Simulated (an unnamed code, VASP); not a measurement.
# Cross-check of MoS2 between VASP and the unnamed code, part 2 of 2

One calculation is typed for both programs; each brings its own data sets. How far apart do they land? Of the first pair: The structure shown is the start of the unnamed-code relaxation below; VASP solves that cell, so the two are compared at the walk's first step.

VASP 6.6.1 and the unnamed code.

So far: Set-up; the unnamed code: relaxation, PBE; VASP: single point, PBE, start cell, pair 1.

### Step 3. VASP: single point, PBE, start cell, pair 1 (continued)

Level of this step: PBE, no spin polarisation; plane waves and PAW (Mo_sv, S) (VASP).

Numbers of over 12 decimals in the logs are rounded to 6 here.

From OUTCAR (step 3):

```text
ion  position               nearest neighbor table
   1  0.000  0.000  0.320-   2 2.36   3 2.36   2 2.36   3 2.36   2 2.36   3 2.36
   2  0.333  0.667  0.268-   1 2.36   1 2.36   1 2.36
   3  0.333  0.667  0.371-   1 2.36   1 2.36   1 2.36

  LATTYP: Found a hexagonal cell.
 ALAT       =     3.1184520000
 C/A-ratio  =     9.5974002486

 Subroutine GETGRP returns: Found 12 space group operations
 (whereof  6 operations were pure point group operations)

The static configuration has the point symmetry C_3v.
 The point group associated with its full space group is D_3h.

 Found     14 irreducible k-points:

   k-points           NKPTS =     14   k-points in BZ     NKDIM =     14   number of bands    NBANDS=     19

   dimension x,y,z NGX =    20 NGY =   20 NGZ =  196
   dimension x,y,z NGXF=    40 NGYF=   40 NGZF=  392

   ENCUT  =  400.0 eV  29.40 Ry    5.42 a.u.   5.09  5.09 48.81*2*pi/ulx,y,z

   NELECT =      26.0000    total number of electrons

 k-points in reciprocal lattice and weights: Automatic mesh
   0.00000000  0.00000000  0.00000000       0.010
   0.10000000  0.00000000  0.00000000       0.060
   0.20000000  0.00000000  0.00000000       0.060
   0.30000000 -0.00000000  0.00000000       0.060
   0.40000000 -0.00000000  0.00000000       0.060
   0.50000000 -0.00000000  0.00000000       0.030
   0.10000000  0.10000000  0.00000000       0.060
   0.20000000  0.10000000  0.00000000       0.120
   0.30000000  0.10000000  0.00000000       0.120
[...]
0.40000000  0.20000000  0.00000000       0.060
   0.30000000  0.30000000  0.00000000       0.060

 dipolmoment           0.000000      0.000000      0.000001 electrons x Angstroem

 average (electrostatic) potential at core
       1 -84.6651       2 -94.5067       3 -94.5067

 E-fermi :  -2.2656

 k-point     1 :       0.0000    0.0000    0.0000
  band No.  band energies     occupation
    ...
      9      -5.9778      2.00000
     10      -5.0565      2.00000
     11      -4.7690      2.00000
     12      -4.7690      2.00000
     13      -3.2435      2.00000
     14      -0.2430      0.00000
     15      -0.2430      0.00000
     16       0.0882      0.00000
     17       0.0883      0.00000
     18       2.2365      0.00000
    ...

 k-point     2 :       0.1000    0.0000    0.0000
  band No.  band energies     occupation
    ...
      9      -5.8073      2.00000
     10      -5.7358      2.00000
     11      -5.0161      2.00000
     12      -4.3335      2.00000
     13      -3.3156      2.00000
     14      -0.4152      0.00000
     15      -0.3399      0.00000
     16      -0.0959      0.00000
     17       0.0367      0.00000
     18       2.4785      0.00000
    ...

 k-point     3 :       0.2000    0.0000    0.0000
  band No.  band energies     occupation
    ...
      9      -6.5757      2.00000
     10      -5.5475      2.00000
     11      -5.3474      2.00000
     12      -4.3512      2.00000
     13      -3.6898      2.00000
     14      -0.8580      0.00000
     15      -0.4759      0.00000
     16      -0.3248      0.00000
     17       0.6133      0.00000
     18       3.0593      0.00000
    ...

  Total        3.0151084      3.0151069      3.1222070      0.0000000      0.0000000      0.0000000
  in kB       19.1651485     19.1651392     19.8459071      0.0000000      0.0000000      0.0000000
  external PRESSURE =      19.3920649 kB  Pullay stress =       0.0000000 kB

  energy-cutoff  :      400.00
  volume of cell :      252.06
      direct lattice vectors                 reciprocal lattice vectors
     3.118452000  0.000000000  0.000000000     0.320671923  0.185140066  0.000000000
    -1.559226000  2.700658000  0.000000000     0.000000000  0.370280132  0.000000000
     0.000000000  0.000000000 29.929032000     0.000000000  0.000000000  0.033412374

 POSITION                                       TOTAL-FORCE (eV/Angst)
 -----------------------------------------------------------------------------------
      0.00000      0.00000      9.56250        -0.000000      0.000000     -0.000000
     -0.00000      1.80044      8.03024         0.000000     -0.000000     -1.059952
     -0.00000      1.80044     11.09476         0.000000      0.000000      1.059952
 -----------------------------------------------------------------------------------
    total drift:                               -0.000000     -0.000328      0.000031

  FREE ENERGIE OF THE ION-ELECTRON SYSTEM (eV)
  ---------------------------------------------------
  free  energy   TOTEN  =       -21.7544492843 eV

  energy  without entropy=      -21.7544492839  energy(sigma->0) =      -21.75444928

 vacuum level on the upper side and lower side of the slab         2.698         2.698

 total charge
# of ion       s       p       d       tot
------------------------------------------
    1        2.307   6.248   4.039  12.594
    2        1.364   2.367   0.000   3.731
    3        1.364   2.367   0.000   3.731
--------------------------------------------------
tot          5.035  10.983   4.039  20.057

[... 3 further parts left out ...]
```

This run has no spin polarisation, so a moment on Mo, if there is one, isn't seen. The gap is read on the k-mesh alone, so it is an upper bound where the band edges lie off the mesh.

### Step 4. Comparison

Known differences besides the potentials themselves: the unnamed code cuts the interaction across the vacuum, VASP repeats the sheet with a dipole correction (LDIPOL); the cutoff is 420 eV in the unnamed code and 400 eV in VASP. Total energies have different zeros and are not compared.

Forces (eV/Å; atoms numbered as in POSCAR):

```tsv
atom	unnamed code x, y, z	VASP x, y, z
Mo1	0.000, 0.000, 0.000	0.000, 0.000, 0.000
S2	0.000, 0.000, -1.074	0.000, 0.000, -1.060
S3	0.000, 0.000, 1.074	0.000, 0.000, 1.060
```

The forces differ by 6.7 meV/Å r.m.s., which is 1.3 % of the r.m.s. force of 0.500 eV/Å (both taken over all components). Where the cell holds vacuum, a pressure given here is an average over it and none of the material.

### Step 5. The unnamed code: relaxation, PBE

This run makes the geometry at which the two programs are then compared.

The structure compared here is the end of the unnamed-code relaxation.

This is the run of step 2 again, met here at its other cell.

### Step 6. VASP: single point, PBE, relaxed cell, pair 2

The same cell, functional, mesh and smearing now go to VASP, with its own data sets.

Contents of INCAR:

```
SYSTEM = MoS2
PREC = Accurate
ENCUT = 400
EDIFF = 1E-06
NELM = 120
ISMEAR = -1
SIGMA = 0.05
LREAL = .FALSE.
ALGO = Normal
GGA = PE
NBANDS = 19
LASPH = .TRUE.
LORBIT = 11
LWAVE = .FALSE.
LCHARG = .FALSE.
ISIF = 2
LDIPOL = .TRUE.
IDIPOL = 3
DIPOL = 0.5 0.5 0.32
LVHAR = .TRUE.
GGA_COMPAT = .FALSE.
EFERMI = MIDGAP
NELMDL = -8
KPAR = 2
```

Contents of POSCAR:

```
MoS2
1.0
    3.1846816008      0.0000000029      0.0000000000
   -1.5923408029      2.7580151678      0.0000000000
    0.0000000000      0.0000000000     29.9290323550
Mo S
1 2
Direct
    0.0000000000      0.0000000000      0.3195058192
    0.3333333333      0.6666666667      0.2672968614
    0.3333333333      0.6666666667      0.3717147770
```

Contents of KPOINTS:

```
Automatic mesh
0
Gamma
10 10 1
0 0 0
```

Potentials, in the order of the species: Mo_sv and S (PBE family, release 64).

Started as:

```sh
mpirun -np 2 vasp_std
```

The program printed:

```text
[... set-up lines as in an earlier step ...]
 entering main loop
       N       E                     dE             d eps       ncg     rms          rms(c)
DAV:   1     0.133921432419E+03    0.13392E+03   -0.11746E+04   756   0.838E+02
DAV:   2    -0.115520743065E+02   -0.14547E+03   -0.14073E+03   759   0.198E+02
DAV:   3    -0.232424660823E+02   -0.11690E+02   -0.11644E+02   759   0.528E+01
DAV:   4    -0.233737489785E+02   -0.13128E+00   -0.13089E+00   720   0.630E+00
[...]
DAV:  24    -0.218494682612E+02   -0.46082E-05   -0.14446E-07   484   0.100E-03    0.552E-04
DAV:  25    -0.218494693638E+02   -0.11025E-05   -0.14956E-08   380   0.628E-04    0.109E-04
DAV:  26    -0.218494700968E+02   -0.73302E-06   -0.11366E-08   360   0.347E-04
   1 F= -.21849470E+02 E0= -.21849470E+02  d E =-.239149E-08
```

Hardware: 2 MPI ranks of Intel Xeon Platinum 8488C (Sapphire Rapids), shared host.

From OUTCAR (step 6):

```text
  Total       -0.1245906     -0.1245906     -0.1424968     -0.0000000      0.0000000      0.0000000
  in kB       -0.7593472     -0.7593472     -0.8684813     -0.0000000      0.0000000      0.0000000
  external PRESSURE =      -0.7957252 kB  Pullay stress =       0.0000000 kB

 POSITION                                       TOTAL-FORCE (eV/Angst)
 -----------------------------------------------------------------------------------
      0.00000      0.00000      9.56250         0.000000     -0.000000      0.000000
     -0.00000      1.83868      7.99994        -0.000000      0.000000      0.006126
     -0.00000      1.83868     11.12506         0.000000      0.000000     -0.006126
 -----------------------------------------------------------------------------------
    total drift:                                0.000000     -0.000000      0.000035

  FREE ENERGIE OF THE ION-ELECTRON SYSTEM (eV)
  ---------------------------------------------------
  free  energy   TOTEN  =       -21.8494700968 eV

  energy  without entropy=      -21.8494700944  energy(sigma->0) =      -21.84947010

[... 1 part as in an earlier step ...]

[... 2 further parts left out ...]
[key lines of the parts left out:]
E-fermi :  -2.4412
```

### Step 7. Differences

Compared:

```tsv
quantity	unnamed code	VASP	difference
gap on the k mesh (eV)	1.793	1.805	-0.012
```

The largest component of a force difference here is 8 meV/Å. A gap on the mesh is an upper bound, since the band edges may lie between its points. Where the cell holds vacuum, a pressure given here is an average over it and none of the material.

### Step 8. Results

```
r.m.s. force difference (single point, PBE, start cell, pair 1)           : 1.3 % of the r.m.s. force
difference in gap on the k mesh (single point, PBE, relaxed cell, pair 2) : -0.012 eV
```

In words: The r.m.s. force difference is 1.3 % of the r.m.s. force (single point, PBE, start cell, pair 1), within the 3 % picked in this series as the mark of a large difference. 1 further pair of this series is not shown here. How closely two codes agree says nothing of how well the functional describes the real material.

[Lines on the potential files, build, host, timing and source positions are cut from VASP's logs without a mark.]

[Logs are printed without paths, hosts, clocks, repeated set-up lines and the standing remarks that a program may print on its own settings, such as how far it seeks lower states.]

[Hosts, paths, dates, database ids (printed as entryN), source tags and the programs' standing remarks are cut or masked in the printed files.]

[VASP runs that did not converge can be left out without a line of their own.]
